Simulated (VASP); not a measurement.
# NaF: supercell bands unfolded

NaF, Fm-3m (no. 225), 8 atoms in the cell. PBE, bands of a supercell unfolded onto the primitive cell; PAW potentials Na_pv, F (PBE set).

## Input

INCAR.step1:
```
SYSTEM = NaF
PREC = Accurate ; ENCUT = 450
EDIFF = 1E-6 ; ISMEAR = 0
SIGMA = 0.02 ; LASPH = .True.
LREAL = .False. ; ALGO = Normal
NELM = 120 ; LWAVE = .False.
LCHARG = .False. ; NBANDS = 14
KPAR = 2 ; GGA = PE
```

INCAR.step2, as INCAR.step1 but for:
```
- LREAL = .False.
- LWAVE = .False.
- NBANDS = 14
- KPAR = 2
+ LREAL = Auto
+ LWAVE = .True.
+ NBANDS = 38
+ NCORE = 4
```

INCAR.step3, as INCAR.step2 but for:
```
- NELM = 120
- LWAVE = .True.
- NCORE = 4
+ NELM = 3
+ ISTART = 1
+ LWAVE = .False.
+ LKPROJ = .True.
+ NPAR = 1
```

KPOINTS.step1:
```
k-points
0
Gamma
  12 12 6
```

KPOINTS.step2:
```
k-points
0
Gamma
  6 6 6
```

POSCAR.prim:
```
NaF
1.0
    0.0000000000      2.3200000000      2.3200000000
    2.3200000000      0.0000000000      2.3200000000
    2.3200000000      2.3200000000      0.0000000000
Na F
1 1
Direct
    0.0000000000      0.0000000000      0.0000000000
    0.5000000000      0.5000000000      0.5000000000
```

POSCAR.step1:
```
NaF
1.0
    0.0000000000      2.3200000000      2.3200000000
    2.3200000000      0.0000000000      2.3200000000
    2.3200000000      2.3200000000      0.0000000000
Na F
1 1
Direct
    0.0000000000      0.0000000000      0.0000000000
    0.5000000000      0.5000000000      0.5000000000
```

POSCAR.step2:
```
NaF
1.0
    0.0000000000      4.6400000000      4.6400000000
    4.6400000000      0.0000000000      4.6400000000
    2.3200000000      2.3200000000      0.0000000000
Na F
4 4
Direct
    0.0000000000      0.0000000000      0.0000000000
    0.0000000000      0.5000000000      0.0000000000
    0.5000000000      0.0000000000      0.0000000000
    0.5000000000      0.5000000000      0.0000000000
    0.2500000000      0.2500000000      0.5000000000
    0.2500000000      0.7500000000      0.5000000000
    0.7500000000      0.2500000000      0.5000000000
    0.7500000000      0.7500000000      0.5000000000
```

Commands (each step's output is kept before the next begins):
```
cat potpaw_PBE.64/Na_pv/POTCAR potpaw_PBE.64/F/POTCAR > POTCAR
cp INCAR.step1 INCAR
cp KPOINTS.step1 KPOINTS
cp POSCAR.step1 POSCAR
mpirun -np 4 vasp_std > vasp.out
rm WAVECAR CHG
cp INCAR.step2 INCAR
cp KPOINTS.step2 KPOINTS
cp POSCAR.step2 POSCAR
mpirun -np 4 vasp_std > vasp.out
cp INCAR.step3 INCAR
mpirun -np 1 vasp_std > vasp.out
```

## Result

- Gap after unfolding (eV): 6.28
- Smallest direct gap after unfolding (eV): 6.28
- Mean change of the direct gaps against the primitive cell (eV): 0.000

Levels next to the gap by k point of the primitive cell, with the weight of each level there (of the pseudo-orbitals, which aren't normalised, so it needn't be 1 for a state of one k point):

| k point | Highest filled (eV) | Weight | Lowest empty (eV) | Weight | Gap there in the primitive cell (eV) |
|---|---|---|---|---|---|
| (0, 0, 0) | -2.11 | 0.70 | 4.18 | 1.02 | 6.28 |
| (0.083, 0, 0) | -2.13 | 0.71 | 4.43 | 1.01 | 6.55 |
| (0.083, 0.083, 0) | -2.14 | 0.71 | 4.51 | 1.01 | 6.65 |
| (-0.083, 0.083, 0) | -2.15 | 0.71 | 4.81 | 1.00 | 6.96 |
| (0.167, 0.083, 0) | -2.18 | 0.71 | 5.03 | 0.99 | 7.21 |
| (0.167, 0, 0) | -2.17 | 0.71 | 5.10 | 0.99 | 7.27 |
| (0.167, 0.167, 0) | -2.22 | 0.71 | 5.38 | 0.98 | 7.60 |
| (-0.167, 0.083, 0) | -2.20 | 0.71 | 5.57 | 0.97 | 7.76 |
| (0.25, 0.083, 0.167) | -2.21 | 0.71 | 5.64 | 0.97 | 7.85 |
| (0.25, 0.083, 0) | -2.24 | 0.71 | 5.88 | 0.97 | 8.12 |
| (0.25, 0, 0) | -2.24 | 0.71 | 6.04 | 0.96 | 8.27 |
| (0.25, 0.167, 0) | -2.27 | 0.71 | 6.08 | 0.96 | 8.35 |
| (-0.167, 0.167, 0) | -2.24 | 0.71 | 6.35 | 0.96 | 8.59 |
| (-0.167, 0.083, 0.167) | -2.27 | 0.71 | 6.51 | 0.95 |  |
| (-0.25, 0.083, 0) | -2.26 | 0.71 | 6.54 | 0.95 | 8.80 |
| (0.25, 0.25, 0) | -2.32 | 0.71 | 6.60 | 0.95 | 8.92 |
| (-0.083, 0.25, 0.167) | -2.32 | 0.71 | 6.81 | 0.95 | 9.13 |
| (0.333, 0.083, 0) | -2.30 | 0.71 | 6.89 | 0.95 | 9.19 |
| (0.333, 0.167, 0) | -2.33 | 0.71 | 7.00 | 0.95 | 9.33 |
| (-0.333, 0, 0) | -2.30 | 0.71 | 7.09 | 0.95 |  |

VASP 6.6.1 took 115 s on 4 cores (Intel Xeon Platinum 8259CL @ 2.50GHz (Skylake/Cascade Lake)), a shared host.

Checking the settings:

There is a warning in the output of the VASP run above:

```
You have a (more or less) 'small supercell' and for smaller cells
it is recommended to use the reciprocal-space projection scheme!
The real-space optimization is not efficient for small cells and it
is also less accurate ...
Therefore, set LREAL=.FALSE. in the INCAR file.
```

LREAL = Auto evaluates the projectors on a real-space grid. That approximation is meant to save time in large cells, and LREAL = .FALSE. avoids its error.

So the calculation was run again with this line in the INCAR, all else as before:

```
LREAL = .FALSE.
```

The warning no longer appears.

|  | first run | second run |
| --- | --- | --- |
| pressure (GPa) | -0.03 | -0.06 |
| gap on the k mesh (eV) | 6.28 | 6.28 |

Here the changes are small in absolute terms, which could only be known by checking.

Both runs used VASP 6.6.1, the later one in a build with local bug fixes. The second took 127 s on one core of an Intel Xeon Platinum 8259CL, on a shared host.
